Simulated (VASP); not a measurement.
# GaN (Fm-3m) in VASP: G0W0 quasiparticle levels with PBE

Aim: the G0W0 quasiparticle levels of GaN with PBE.

Everything below comes from runs of VASP 6.6.1. Logs are shortened: lines on timing, memory, paths and dates and some standing lists are left out, and cuts for length are marked.

## Step 1: The cell of the first run

The structure is cubic, space group Fm-3m (No. 225). Conventional cell: a = 4.217 Å, b = 4.217 Å, c = 4.217 Å, α = 90.00°, β = 90.00°, γ = 90.00°. Within 2.8 Å of Ga (site symmetry m-3m) lie 6 N at 2.11 Å. N (site symmetry m-3m) has 6 Ga at 2.11 Å within 2.8 Å.

## Step 2: G0W0 quasiparticle levels, PBE

POSCAR reads:

```
GaN
1.0
    0.0000000000      2.1085153689      2.1085153689
    2.1085153689      0.0000000000      2.1085153689
    2.1085153689      2.1085153689      0.0000000000
Ga N
1 1
Direct
    0.5000000000      0.5000000000      0.5000000000
    0.0000000000      0.0000000000      0.0000000000
```

INCAR.step1 reads:

```
ALGO = Normal
EDIFF = 1E-8
ENCUT = 500
GGA = PE
ISMEAR = 0
LASPH = T
LCHARG = F
LREAL = F
LWAVE = T
NELM = 100
PREC = Accurate
SIGMA = 0.01
```

INCAR.step2 reads:

```
ALGO = Exact
EDIFF = 1E-8
ENCUT = 500
GGA = PE
ISMEAR = 0
ISTART = 1
LASPH = T
LCHARG = F
LOPTICS = T
LREAL = F
LWAVE = T
NBANDS = 39
NELM = 1
PREC = Accurate
SIGMA = 0.01
```

INCAR.step3 reads:

```
ALGO = EVGW0
EDIFF = 1E-8
ENCUT = 500
ENCUTGW = 60.0
GGA = PE
ISMEAR = 0
ISTART = 1
LASPH = T
LCHARG = F
LREAL = F
LWAVE = F
NBANDS = 39
NBANDSGW = 17
NELMGW = 1
NOMEGA = 48
PREC = Accurate
PRECFOCK = Fast
SIGMA = 0.01
```

KPOINTS reads:

```
k-points
0
Gamma
  4 4 4
```

Potentials or basis: VASP PAW PBE potentials, release 64 (Ga_d_GW, N_GW).

Run with:

```console
cat potpaw_PBE.64/Ga_d_GW/POTCAR potpaw_PBE.64/N_GW/POTCAR > POTCAR
cp INCAR.step1 INCAR
mpirun -np 1 vasp_std > vasp.out
cp INCAR.step2 INCAR
mpirun -np 1 vasp_std > vasp.out
cp INCAR.step3 INCAR
mpirun -np 1 vasp_std > vasp.out
```

OUTCAR:

```text
EDIFF = 1E-8
   ENCUT = 500
   ENCUTGW = 60.0
   GGA = PE
   ISMEAR = 0
   ISTART = 1
   LASPH = T
   LREAL = F
   NELMGW = 1
   PREC = Accurate
   PRECFOCK = Fast

 ion  position               nearest neighbor table
   1  0.500  0.500  0.500-   2 2.11   2 2.11   2 2.11   2 2.11   2 2.11   2 2.11
   2  0.000  0.000  0.000-   1 2.11   1 2.11   1 2.11   1 2.11   1 2.11   1 2.11

  LATTYP: Found a face centered cubic cell.
 ALAT       =     4.2170307378

  Lattice vectors:

 A1 = (   0.0000000000,   2.1085153689,   2.1085153689)
 A2 = (   2.1085153689,   0.0000000000,   2.1085153689)
 A3 = (   2.1085153689,   2.1085153689,   0.0000000000)

Analysis of symmetry for initial positions (statically):
=====================================================================
 Subroutine PRICEL returns:
 Original cell was already a primitive cell.

 Routine SETGRP: Setting up the symmetry group for a
 face centered cubic supercell.

 Subroutine GETGRP returns: Found 48 space group operations
 (whereof 48 operations were pure point group operations)
 out of a pool of 48 trial point group operations.

The static configuration has the point symmetry O_h .

Analysis of symmetry for dynamics (positions and initial velocities):
=====================================================================
 Subroutine PRICEL returns:
 Original cell was already a primitive cell.

 Routine SETGRP: Setting up the symmetry group for a
 face centered cubic supercell.

 Subroutine GETGRP returns: Found 48 space group operations
 (whereof 48 operations were pure point group operations)
 out of a pool of 48 trial point group operations.

The dynamic configuration has the point symmetry O_h .

 Subroutine INISYM returns: Found 48 space group operations
 (whereof 48 operations are pure point group operations),
 and found     1 'primitive' translations

----------------------------------------------------------------------------------------

                                     Primitive cell

  volume of cell :      18.7482

[... 44 lines left out ...]
            Coordinates               Weight
  0.000000  0.000000  0.000000      1.000000
  0.250000  0.000000  0.000000      8.000000
  0.500000  0.000000  0.000000      4.000000
  0.250000  0.250000  0.000000      6.000000
  0.500000  0.250000  0.000000     24.000000
 -0.250000  0.250000  0.000000     12.000000
  0.500000  0.500000  0.000000      3.000000
 -0.250000  0.500000  0.250000      6.000000
   k-points           NKPTS =      8   k-points in BZ     NKDIM =     64   number of bands    NBANDS=     39
   number of dos      NEDOS =    301   number of ions     NIONS =      2
   total plane-waves  NPLWV =  13824
   dimension x,y,z NGX =    24 NGY =   24 NGZ =   24
   dimension x,y,z NGXF=    48 NGYF=   48 NGZF=   48
   ions per type =               1   1
   NGX,Y,Z   is equivalent  to a cutoff of  13.38, 13.38, 13.38 a.u.
   NGXF,Y,Z  is equivalent  to a cutoff of  26.76, 26.76, 26.76 a.u.
 SYSTEM =  unknown system
   PREC   = accura    normal or accurate (medium, high low for compatibility)
   ISTART =      1    job   : 0-new  1-cont  2-samecut
   ICHARG =      0    charge: 1-file 2-atom 10-const
   ISPIN  =      1    spin polarized calculation?
   LNONCOLLINEAR =      F non collinear calculations
   LSORBIT =      F    spin-orbit coupling
   LASPH  =      T    aspherical Exc in radial PAW
   ENCUT  =  500.0 eV  36.75 Ry    6.06 a.u.   5.44  5.44  5.44*2*pi/ulx,y,z
   NELM   =     60;   NELMIN=  2; NELMDL=  0     # of ELM steps
   EDIFF  = 0.1E-07   stopping-criterion for ELM
   LREAL  =      F    real-space projection
   EDIFFG = 0.1E-06   stopping-criterion for IOM
   NSW    =      0    number of steps for IOM
   IBRION =     -1    ionic relax: 0-MD 1-quasi-New 2-CG
   NFREE  =      0    steps in history (QN), initial steepest desc. (CG)
   ISIF   =      0    stress and relaxation
   ISYM   =      3    0-nonsym 1-usesym 2-fastsym
   POTIM  = 0.5000    time-step for ionic-motion
   TEBEG  =    0.0;   TEEND  =   0.0 temperature during run
   PSTRESS=    0.0 pullay stress
   NELECT =      18.0000    total number of electrons
   NUPDOWN=      -1.0000    fix difference up-down
   EMIN   =  10.00;   EMAX   =-10.00  energy-range for DOS
   EFERMI =   0.00;   METHOD = LEGACY
   ISMEAR =     0;   SIGMA  =   0.01  broadening in eV -4-tet -1-fermi 0-gaus
   EFERMI_NEDOS =   21; number of points for ismear=-14 and -15
   IALGO  =     38    algorithm
   IMIX   =      4    mixing-type and parameters
     AMIX     =   0.40;   BMIX     =  1.00
     AMIX_MAG =   1.60;   BMIX_MAG =  1.00
  volume/ion in A,a.u.               =       9.37        63.26
  Fermi-wavevector in a.u.,A,eV,Ry     =   1.615024  3.051952 35.488097  2.608302
  Thomas-Fermi vector in A             =   2.709838
   LORBIT       =      0    0 simple, 1 ext, 2 COOP (PROOUT), +10 PAW based schemes
   GGA     = PE    functional components
   LHFCALC =     T    Hartree Fock is set to
   PRECFOCK=fast      Normal, Fast or Accurate (Low or Medium for compatibility)
   ENCUT4O =  -1.0   cutoff for four orbital integrals eV
   NKREDX  =     1    reduce k-point grid by
   NKREDY  =     1    reduce k-point grid by
   NKREDZ  =     1    reduce k-point grid by
   AEXX    =    1.0000 exact exchange contribution
   HFSCREEN=    0.0000 screening length (either q_TF or 0.3 A-1)
   HFSCREENC=   0.0000 screening length for correlation (either q_TF or 0.3 A-1)
   ENCUTFOCK=  -1.0 apply spherical cutoff to Coloumb kernel
   IVDW    =     0    specifies the selected vdW correction
   LEPSILON=     F    determine dielectric tensor
   LRPA    =     F    only Hartree local field effects (RPA)
   LRPAFORCE           =     F    calculate RPA forces
   ENCUTGW             =  60.0    cutoff for response function in eV
   ENCUTGWSOFT         =  48.0    soft cutoff for Coulomb kernel in GW response function in eV
   ENCUTLF             =  -1.0    cutoff for local field effects
   NELMGW              =     1    number of iterations in solving QP/BSE equation
   NELMHF              =     1    number of iterations in the inner HF iteration
   NKREDLFX            =     1    NKREDLFY  =   1   NKREDLFZ  =   1
 non-spin polarized calculation
 Gauss-broadening in eV      SIGMA  =   0.01
  energy-cutoff  :      500.00
  volume of cell :       18.75
 maximum number of plane-waves:       531
 NGX is ok and might be reduce to    24
  NGX = 12; NGY = 12; NGZ = 12
   NGX = 11   NGY = 11   NGZ = 11
 maximum number of plane-waves:        22
 NGX is ok and might be reduce to    10

 QP shifts <psi_nk| G(iteration)W_0 |psi_nk>: iteration 1
 for sc-GW calculations column KS-energies equals QP-energies in previous step
 and V_xc(KS)=  KS-energies - (<T + V_ion + V_H > + <T+V_H+V_ion>^1  + <V_x>^1)

 k-point   1 :       0.0000    0.0000    0.0000
  band No.  KS-energies  QP-energies   sigma(KS)   V_xc(KS)     V^pw_x(r,r')   Z            occupation Imag(sigma)

      1      -9.5544     -10.3342     -15.6132     -14.5245     -24.3765       0.7163       2.0000       1.4123
      2      -6.3393     -10.1942     -26.8759     -21.6467     -34.9668       0.7372       2.0000       0.2456
      3      -6.3393     -10.1942     -26.8759     -21.6467     -34.9668       0.7372       2.0000       0.2456
      4      -6.3393     -10.1942     -26.8759     -21.6467     -34.9668       0.7372       2.0000       0.2456
      5      -6.2413     -10.2264     -27.2432     -21.8506     -35.4549       0.7390       2.0000       0.2995
      6      -6.2413     -10.2264     -27.2432     -21.8506     -35.4549       0.7390       2.0000       0.2995
[... 143 lines left out ...]
      3      -6.3318     -10.1504     -26.7254     -21.5467     -34.8067       0.7374       2.0000       0.2559
      4      -6.3150     -10.1996     -26.9824     -21.7032     -35.2414       0.7358       2.0000       0.3209
      5      -6.0538      -9.9798     -27.2882     -21.9805     -35.3906       0.7397       2.0000       0.2398
      6      -3.4507      -5.4770     -22.5646     -19.8340     -30.3625       0.7420       2.0000       0.5555
[... 9 lines left out ...]
     16      35.0817      36.5550     -12.6750     -14.4328      -5.9185       0.8381       0.0000      -1.4759
     17      37.5524      39.2556     -12.2359     -14.2965      -4.6380       0.8266       0.0000      -1.8820
```

OUTCAR.step1:

```text
EDIFF = 1E-8
   ENCUT = 500
   GGA = PE
   ISMEAR = 0
   LASPH = T
[... 330 lines left out ...]
 -----------------------------------------------------------------------------------
      2.10852      2.10852      2.10852        -0.000000      0.000000     -0.000000
      0.00000      0.00000      0.00000         0.000000     -0.000000      0.000000
 -----------------------------------------------------------------------------------
    total drift:                                0.000000     -0.000000      0.000000

  FREE ENERGIE OF THE ION-ELECTRON SYSTEM (eV)
  ---------------------------------------------------
  free  energy   TOTEN  =       -11.0528747440 eV

  energy  without entropy=      -11.0528747440  energy(sigma->0) =      -11.05287474
```

OUTCAR.step2:

```text
EDIFF = 1E-8
   ENCUT = 500
   GGA = PE
   ISMEAR = 0
[... 729 lines left out ...]
  --------------------------------------------------------------------------------------------------------------
     0.00000    12.60974    12.60974    12.60974     0.00000     0.00000    -0.00000
     1.08025    13.27582    13.27582    13.27582     0.00000     0.00000    -0.00000
     2.16050    16.72335    16.72335    16.72335     0.00000     0.00000    -0.00000
     3.24075    15.44458    15.44458    15.44458     0.00000     0.00000    -0.00000
     4.32100    14.78693    14.78693    14.78693     0.00000     0.00000    -0.00000
     5.40125     1.23082     1.23082     1.23082     0.00000     0.00000     0.00000
[... 92 lines left out ...]
   105.86443     0.91072     0.91072     0.91072    -0.00000    -0.00000     0.00000
   106.94468     0.91294     0.91294     0.91294    -0.00000    -0.00000     0.00000
```

It used 48 s of CPU time on 1 thread of AMD EPYC 7R13 Processor (Zen 3), on a shared host.

What came out:

```yaml
Band_gap_on_the_k_mesh_mean-field_level: 0.72 eV, indirect (least direct gap 2.80 eV)
Quasiparticle_gap: 1.58 eV
Least_direct_quasiparticle_gap: 3.53 eV
```

Caveat: the k points lie up to 0.65 Å⁻¹ apart; screening cutoff and mesh are small and nothing is extrapolated, so the quasiparticle values aren't converged. A k mesh can miss the band edges.

A second look at the settings:

The output of the VASP run above holds a warning:

```
Automatic setting of frequency mesh for GW failed. Frequency mesh
properly not suitable for determining QP energies. Consider
increasing number of kpoints.
```

The frequency grid, with NOMEGA = 48 and OMEGAMAX left to VASP, is too coarse for a Kohn–Sham gap of 0.72 eV. The warning speaks of k-points, but it appears when OMEGAMAX/NOMEGA is more than about half the Kohn–Sham gap, and a denser frequency grid ends it on the same k mesh.

The run was repeated with these lines in the INCAR, all else as before:

```
NOMEGA = 96
OMEGAMAX = 30
```

The warning no longer appears. A third run, with NOMEGA = 192, tests whether that is enough.

|  | first run | second run | third run |
| --- | --- | --- | --- |
| quasiparticle gap (eV) | 1.58 | 1.59 | 1.56 |
| least direct quasiparticle gap (eV) | 3.53 | 3.51 | 3.50 |

Here the coarse grid did little harm: the three values of the gap lie within 0.03 eV, and those of the direct gap within 0.03 eV. That could only be known by checking. The k mesh, the bands and the response cutoff are unchanged, so this says nothing about their convergence.

All runs used VASP 6.6.1, the later ones in a build with local bug fixes that don't change this comparison. The second took 23 s on one core of an Intel Xeon 6975P-C, on a shared host.
